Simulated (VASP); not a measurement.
# HfBr (Fm-3m) in VASP: relaxation of cell and atoms with PBE

Aim: the relaxation of cell and atoms of HfBr with PBE.

Program: VASP 6.6.1. These are calculated values, not measurements. Logs are shortened: lines on timing, memory, paths and dates and some standing lists are left out, and cuts for length are marked.

## 1. The cell of the first run

Symmetry: Fm-3m, No. 225, cubic system. Conventional cell: a = 5.583 Å, b = 5.583 Å, c = 5.583 Å, α = 90.00°, β = 90.00°, γ = 90.00°. Hf (site symmetry m-3m) has 6 Br at 2.79 Å within 3.7 Å. Br (site symmetry m-3m) has 6 Hf at 2.79 Å within 3.7 Å.

## 2. Relaxation of cell and atoms, PBE

INCAR reads:

```
ALGO = Normal ; EDIFF = 1E-6
EDIFFG = -0.01 ; ENCUT = 600
GGA = PE ; IBRION = 2
ISIF = 3 ; ISMEAR = 0
LASPH = T ; LCHARG = F
LREAL = F ; LWAVE = F
NELM = 60 ; NSW = 100
PREC = Accurate ; SIGMA = 0.1
```

KPOINTS reads:

```
k-points
0
Gamma
  18 18 18
```

POSCAR reads:

```
HfBr
1.0
    0.0000000000      2.7912513674      2.7912513674
    2.7912513674      0.0000000000      2.7912513674
    2.7912513674      2.7912513674      0.0000000000
Hf Br
1 1
Direct
    0.0000000000      0.0000000000      0.0000000000
    0.5000000000      0.5000000000      0.5000000000
```

Potentials or basis: VASP PAW PBE potentials, release 64 (Hf_pv, Br).

The run is started by

```sh
$ cat potpaw_PBE.64/Hf_pv/POTCAR potpaw_PBE.64/Br/POTCAR > POTCAR
$ mpirun -np 1 vasp_std > vasp.out
```

OUTCAR:

```text
EDIFF = 1E-6
   EDIFFG = -0.01
   ENCUT = 600
   GGA = PE
   IBRION = 2
   ISIF = 3
   ISMEAR = 0
   LASPH = T
   LREAL = F
   NELM = 60
   NSW = 100
   PREC = Accurate

 ion  position               nearest neighbor table
   1  0.000  0.000  0.000-   2 2.79   2 2.79   2 2.79   2 2.79   2 2.79   2 2.79
   2  0.500  0.500  0.500-   1 2.79   1 2.79   1 2.79   1 2.79   1 2.79   1 2.79

  LATTYP: Found a face centered cubic cell.
 ALAT       =     5.5825027348

  Lattice vectors:

 A1 = (   0.0000000000,   2.7912513674,   2.7912513674)
 A2 = (   2.7912513674,   0.0000000000,   2.7912513674)
 A3 = (   2.7912513674,   2.7912513674,   0.0000000000)

Analysis of symmetry for initial positions (statically):
=====================================================================
 Subroutine PRICEL returns:
 Original cell was already a primitive cell.

 Routine SETGRP: Setting up the symmetry group for a
 face centered cubic supercell.

 Subroutine GETGRP returns: Found 48 space group operations
 (whereof 48 operations were pure point group operations)
 out of a pool of 48 trial point group operations.

The static configuration has the point symmetry O_h .

Analysis of symmetry for dynamics (positions and initial velocities):
=====================================================================
 Subroutine PRICEL returns:
 Original cell was already a primitive cell.

 Routine SETGRP: Setting up the symmetry group for a
 face centered cubic supercell.

 Subroutine GETGRP returns: Found 48 space group operations
 (whereof 48 operations were pure point group operations)
 out of a pool of 48 trial point group operations.

The dynamic configuration has the point symmetry O_h .

 Subroutine INISYM returns: Found 48 space group operations
 (whereof 48 operations are pure point group operations),
 and found     1 'primitive' translations

----------------------------------------------------------------------------------------

                                     Primitive cell

  volume of cell :      43.4937

  direct lattice vectors                    reciprocal lattice vectors
     0.000000000  2.791251367  2.791251367    -0.179131126  0.179131126  0.179131126
     2.791251367  0.000000000  2.791251367     0.179131126 -0.179131126  0.179131126
     2.791251367  2.791251367  0.000000000     0.179131126  0.179131126 -0.179131126

  length of vectors
     3.947425540  3.947425540  3.947425540     0.310264211  0.310264211  0.310264211

  position of ions in fractional coordinates (direct lattice)
     0.000000000  0.000000000  0.000000000
     0.500000000  0.500000000  0.500000000

  ion indices of the primitive-cell ions
   primitive index   ion index
                 1           1
                 2           2

----------------------------------------------------------------------------------------

 KPOINTS: k-points

Automatic generation of k-mesh.
 Grid dimensions read from file:
 generate k-points for:   18   18   18

 Generating k-lattice:

  Cartesian coordinates                     Fractional coordinates (reciprocal lattice)
    -0.009951729  0.009951729  0.009951729     0.055555556  0.000000000  0.000000000
     0.009951729 -0.009951729  0.009951729     0.000000000  0.055555556  0.000000000
     0.009951729  0.009951729 -0.009951729     0.000000000  0.000000000  0.055555556

  Length of vectors
     0.017236901  0.017236901  0.017236901

  Shift w.r.t. Gamma in fractional coordinates (k-lattice)
     0.000000000  0.000000000  0.000000000

 Subroutine IBZKPT returns following result:
 ===========================================

 Found    195 irreducible k-points:

 Following reciprocal coordinates:
            Coordinates               Weight
  0.000000  0.000000  0.000000      1.000000
  0.055556  0.000000  0.000000      8.000000
  0.111111  0.000000  0.000000      8.000000
  0.166667  0.000000  0.000000      8.000000
  0.222222  0.000000  0.000000      8.000000
  0.277778  0.000000  0.000000      8.000000
[... 16 lines left out ...]
 -0.277778  0.055556  0.000000     24.000000
 -0.222222  0.055556  0.000000     24.000000
 [... further k-points ...]
   k-points           NKPTS =    195   k-points in BZ     NKDIM =    195   number of bands    NBANDS=     12
   number of dos      NEDOS =    301   number of ions     NIONS =      2
   total plane-waves  NPLWV =  32768
   dimension x,y,z NGX =    32 NGY =   32 NGZ =   32
   dimension x,y,z NGXF=    64 NGYF=   64 NGZF=   64
   ions per type =               1   1
   NGX,Y,Z   is equivalent  to a cutoff of  13.48, 13.48, 13.48 a.u.
   NGXF,Y,Z  is equivalent  to a cutoff of  26.95, 26.95, 26.95 a.u.
 SYSTEM =  unknown system
   PREC   = accura    normal or accurate (medium, high low for compatibility)
   ISTART =      0    job   : 0-new  1-cont  2-samecut
   ICHARG =      2    charge: 1-file 2-atom 10-const
   ISPIN  =      1    spin polarized calculation?
   LNONCOLLINEAR =      F non collinear calculations
   LSORBIT =      F    spin-orbit coupling
   LASPH  =      T    aspherical Exc in radial PAW
   ENCUT  =  600.0 eV  44.10 Ry    6.64 a.u.   7.88  7.88  7.88*2*pi/ulx,y,z
   NELM   =     60;   NELMIN=  2; NELMDL= -5     # of ELM steps
   EDIFF  = 0.1E-05   stopping-criterion for ELM
   LREAL  =      F    real-space projection
   EDIFFG = -.1E-01   stopping-criterion for IOM
   NSW    =    100    number of steps for IOM
   IBRION =      2    ionic relax: 0-MD 1-quasi-New 2-CG
   NFREE  =      1    steps in history (QN), initial steepest desc. (CG)
   ISIF   =      3    stress and relaxation
   ISYM   =      2    0-nonsym 1-usesym 2-fastsym
   POTIM  = 0.5000    time-step for ionic-motion
   TEBEG  =    0.0;   TEEND  =   0.0 temperature during run
   PSTRESS=    0.0 pullay stress
   NELECT =      17.0000    total number of electrons
   NUPDOWN=      -1.0000    fix difference up-down
   EMIN   =  10.00;   EMAX   =-10.00  energy-range for DOS
   EFERMI =   0.00;   METHOD = LEGACY
   ISMEAR =     0;   SIGMA  =   0.10  broadening in eV -4-tet -1-fermi 0-gaus
   EFERMI_NEDOS =   21; number of points for ismear=-14 and -15
   IALGO  =     38    algorithm
   IMIX   =      4    mixing-type and parameters
     AMIX     =   0.40;   BMIX     =  1.00
     AMIX_MAG =   1.60;   BMIX_MAG =  1.00
  volume/ion in A,a.u.               =      21.75       146.76
  Fermi-wavevector in a.u.,A,eV,Ry     =   1.196967  2.261940 19.493476  1.432730
  Thomas-Fermi vector in A             =   2.332894
   LORBIT       =      0    0 simple, 1 ext, 2 COOP (PROOUT), +10 PAW based schemes
   GGA     = PE    functional components
   LHFCALC =     F    Hartree Fock is set to
   AEXX    =    0.0000 exact exchange contribution
   IVDW    =     0    specifies the selected vdW correction
   LEPSILON=     F    determine dielectric tensor
   LRPA    =     F    only Hartree local field effects (RPA)
 conjugate gradient relaxation of ions
 non-spin polarized calculation
 Gauss-broadening in eV      SIGMA  =   0.10
  energy-cutoff  :      600.00
  volume of cell :       43.49
 maximum number of plane-waves:      1469
   NGX = 15   NGY = 15   NGZ = 15

--------------------------------------- Ionic step        1  -------------------------------------------

 number of electron      16.9999999 magnetization

 Free energy of the ion-electron system (eV)
  ---------------------------------------------------
  ext. energy  EPLUGINS =         0.00000000
  ---------------------------------------------------
  free energy    TOTEN  =       -10.40884606 eV

  energy without entropy =      -10.39749762  energy(sigma->0) =      -10.40317184

------------------------ aborting loop because EDIFF is reached ----------------------------------------

  FORCE on cell =-STRESS in cart. coord.  units (eV):
  Direction    XX          YY          ZZ          XY          YZ          ZX
  --------------------------------------------------------------------------------------
  -------------------------------------------------------------------------------------
  Total       -0.1029804     -0.1029804     -0.1029804      0.0000000     -0.0000000      0.0000000
  in kB       -3.7934837     -3.7934837     -3.7934837      0.0000000     -0.0000000      0.0000000
  external PRESSURE =      -3.7934837 kB  Pullay stress =       0.0000000 kB
[... 57 lines left out ...]
  energy  without entropy=      -10.3980624100  energy(sigma->0) =      -10.40360720

--------------------------------------- Ionic step        3  -------------------------------------------

 number of electron      16.9999999 magnetization

 Free energy of the ion-electron system (eV)
  ---------------------------------------------------
  ext. energy  EPLUGINS =         0.00000000
  ---------------------------------------------------
  free energy    TOTEN  =       -10.40916688 eV

  energy without entropy =      -10.39803668  energy(sigma->0) =      -10.40360178

 E-fermi :   7.1397     XC(G=0): -10.8255

 val. band max:        7.1382202157   @ k =  -0.3889   0.1667   0.0000
 cond. band min:       7.1444160053   @ k =   0.2778   0.1111   0.0000
 fundamental gap:      0.0061957896
 Fermi energy:         7.1397207799

 k-point     1 :       0.0000    0.0000    0.0000
  band No.  band energies     occupation
      1     -25.0548      2.00000
      2     -25.0548      2.00000
      3     -25.0548      2.00000
      4     -12.2407      2.00000
      5       1.2560      2.00000
      6       1.2560      2.00000
      7       1.2560      2.00000
      8       5.1227      2.00000
      9       5.8231      2.00000
     10       5.8231      2.00000
     11       5.8231      2.00000
     12       6.4314      2.00000
[... 331 lines left out ...]
 k-point    24 :      -0.2222    0.0556    0.0000
  band No.  band energies     occupation
      1     -25.1117      2.00000
      2     -25.0633      2.00000
      3     -25.0578      2.00000
      4     -11.8851      2.00000
      5      -0.8460      2.00000
      6       0.3584      2.00000
      7       0.5002      2.00000
      8       5.9670      2.00000
      9       6.5832      2.00000
     10       6.9580      1.98981
     11       7.4802      0.00000
     12       8.4642      0.00000

 [... further k-points ...]

------------------------ aborting loop because EDIFF is reached ----------------------------------------

  FORCE on cell =-STRESS in cart. coord.  units (eV):
  Direction    XX          YY          ZZ          XY          YZ          ZX
  --------------------------------------------------------------------------------------
  -------------------------------------------------------------------------------------
  Total        0.0010023      0.0010023      0.0010023      0.0000000     -0.0000000     -0.0000000
  in kB        0.0371510      0.0371510      0.0371510      0.0000000     -0.0000000     -0.0000000
  external PRESSURE =       0.0371510 kB  Pullay stress =       0.0000000 kB
[... 17 lines left out ...]
  FREE ENERGIE OF THE ION-ELECTRON SYSTEM (eV)
  ---------------------------------------------------
  free  energy   TOTEN  =       -10.4091668844 eV

  energy  without entropy=      -10.3980366763  energy(sigma->0) =      -10.40360178

 reached required accuracy - stopping structural energy minimisation
```

Wall time 56 s (1 thread of Intel Xeon 6975P-C (Granite Rapids), shared host); peak memory 0.3 GiB.

What came out:

```
Free energy                           : -10.4092 eV
Relaxed volume                        : 21.61 Å³/atom
Relaxed cell                          : a = 3.939 Å, b = 3.939 Å, c = 3.939 Å, α = 60.00°, β = 60.00°, γ = 60.00°
Space group after relaxing (to 0.1 Å) : Fm-3m (No. 225)
Energy gained by relaxing             : 0.2 meV/atom
Ionic steps                           : 3
Pressure after relaxing               : 0.0 GPa
```

The path:
```
step  energy change (eV)  largest force (eV/Å)  pressure (GPa)  volume (Å³)
   1              0.0000                0.0000           -0.38        43.49
   2             -0.0003                0.0000            0.08        43.17
   3             -0.0003                0.0000            0.00        43.23
```

Final structure:
```cif
data_structure
_symmetry_space_group_name_H-M 'P 1'
_symmetry_Int_Tables_number 1
_cell_length_a 3.9393
_cell_length_b 3.9393
_cell_length_c 3.9393
_cell_angle_alpha 60.000
_cell_angle_beta 60.000
_cell_angle_gamma 60.000
_cell_volume 43.23
loop_
_atom_site_label
_atom_site_type_symbol
_atom_site_fract_x
_atom_site_fract_y
_atom_site_fract_z
_atom_site_occupancy
Hf1 Hf 0.00000 0.00000 0.00000 1
Br1 Br 0.50000 0.50000 0.50000 1
```

Caveat: the highest band isn't always empty, so the run may have too few bands; spin-orbit coupling is left out, which moves the levels of the heavy elements.

Checking the settings:

There is a warning in the output of the VASP run above:

```
Your highest band is occupied at some k-points! Unless you are
performing a calculation for an insulator or semiconductor, without
unoccupied bands, you have included TOO FEW BANDS!! Please increase
the parameter NBANDS in file INCAR to ensure that the highest band
is unoccupied at all k-points. It is always recommended to include
a few unoccupied bands to accelerate the convergence of
molecular-dynamics runs (even for insulators or semiconductors),
since the presence of unoccupied bands improves wavefunction
prediction and helps to suppress 'band-crossings'.
```

With 12 bands the highest one wasn't always empty. A run without an empty band can't tell whether further states should be occupied, and if they should, its results are off.

The run was repeated with this line in the INCAR, and nothing else changed:

```
NBANDS = 18
```

The warning no longer appears.

|  | first run | second run |
| --- | --- | --- |
| energy per atom, σ → 0 (eV) | -5.2018 | -5.2041 |
| relaxed volume per atom (Å³) | 21.61 | 21.59 |
| relaxed length of the first cell vector (Å) | 3.939 | 3.938 |

With the change the energy per atom falls by 0.0023 eV. As far as this setting goes, the second run's values are the better ones. The other settings and the input cell are as before, and weren't tested.

Both runs used VASP 6.6.1, the later one in a build with local bug fixes that don't change this comparison. The second took 139 s on one core of an Intel Xeon 6975P-C, on a shared host.
